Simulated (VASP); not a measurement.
Runs of VASP 6.6.1 on SrCl2. The structure is that of space group P-6m2 (No. 187), or close to it. The cells are those of the table. 

```tsv
task	level	potentials or basis	cell	k mesh	cutoff (eV)	smearing	gap on the mesh (eV)	largest force (eV/Å)
single point	LDA	VASP PAW LDA potentials, release 64 (Sr_sv, Cl)	a = 4.187, b = 4.187, c = 31.153 Å, angles 90.0, 90.0, 120.0°, 3 atoms	12 × 12 × 1	520	gaussian 0.01 eV	4.70	0.33
single point	r2SCAN	VASP PAW PBE potentials, release 64 (Sr_sv, Cl)	a = 4.187, b = 4.187, c = 31.153 Å, angles 90.0, 90.0, 120.0°, 3 atoms	6 × 6 × 1	520	fermi-dirac 0.02 eV	5.45	0.02
single point	LDA	VASP PAW LDA potentials, release 64 (Sr_sv, Cl)	a = 4.065, b = 4.065, c = 31.153 Å, angles 90.0, 90.0, 120.0°, 3 atoms	6 × 6 × 1	520	fermi-dirac 0.02 eV	(a)	0.04
single point	PBEsol	VASP PAW PBE potentials, release 64 (Sr_sv, Cl)	a = 4.140, b = 4.140, c = 31.153 Å, angles 90.0, 90.0, 120.0°, 3 atoms	6 × 6 × 1	520	fermi-dirac 0.02 eV	(b)	0.03
relaxation of cell and atoms	LDA	VASP PAW LDA potentials, release 64 (Sr_sv, Cl)	relaxed from a = 4.215, b = 4.215, c = 31.153 Å, angles 90.0, 90.0, 120.0°, 3 atoms	6 × 6 × 1	600	fermi-dirac 0.02 eV	(c)	-
```

Alike in all rows: no spin polarisation.

**Question.** Fill in the values left out.

**Answer.** (a) 4.79; (b) 4.92; (c) 4.78.

Caveats: the PAW data sets were made with another functional, which shifts forces and pressure a little (some runs).

A k mesh can miss the band edges, and the runs leave out spin-orbit coupling on Sr.

Wall time of the runs with 3 atoms in the input: PBEsol single point, 85 s; LDA single point (2 runs), 78 s to 3.3 min each; r2SCAN single point, 5 min; LDA cell relaxation, 5.6 min. They ran on one MPI rank of Intel Xeon 6975P-C (Granite Rapids). Launch command: `mpirun -np 1 vasp_std > vasp.out`. Each time covers all that its run computed. The hosts were shared, so the times are rough.

A closer look at the VASP input:

There is a fault in the input of one of the VASP runs behind these results (SrCl2, LDA, 6×6×1 mesh). ISIF = 3 relaxes the whole cell, including the vector across the vacuum. That length has no physical value to relax to, so the relaxed volume means nothing, and if the vacuum shrinks the periodic images begin to interact. Only the in-plane vectors should relax.

So the calculation was run again with this line in the INCAR, and nothing else changed:

```
LATTICE_CONSTRAINTS = .TRUE. .TRUE. .FALSE.
```

|  | first run | second run |
| --- | --- | --- |
| length of the vector across the vacuum (Å) | 30.853 | 31.153 |
| relaxed length of the first cell vector (Å) | 4.074 | 4.072 |
| relaxed length of the second cell vector (Å) | 4.074 | 4.072 |
| gap on the k mesh (eV) | 4.78 | 4.78 |

The first run's third vector and volume are artefacts of the relaxation. The in-plane vectors agree to 0.002 Å, so those stand.

Both runs used VASP 6.6.1, the later one in a build with local bug fixes that don't change this comparison. The second took 274 s on one core of an Intel Xeon 6975P-C, on a shared host.
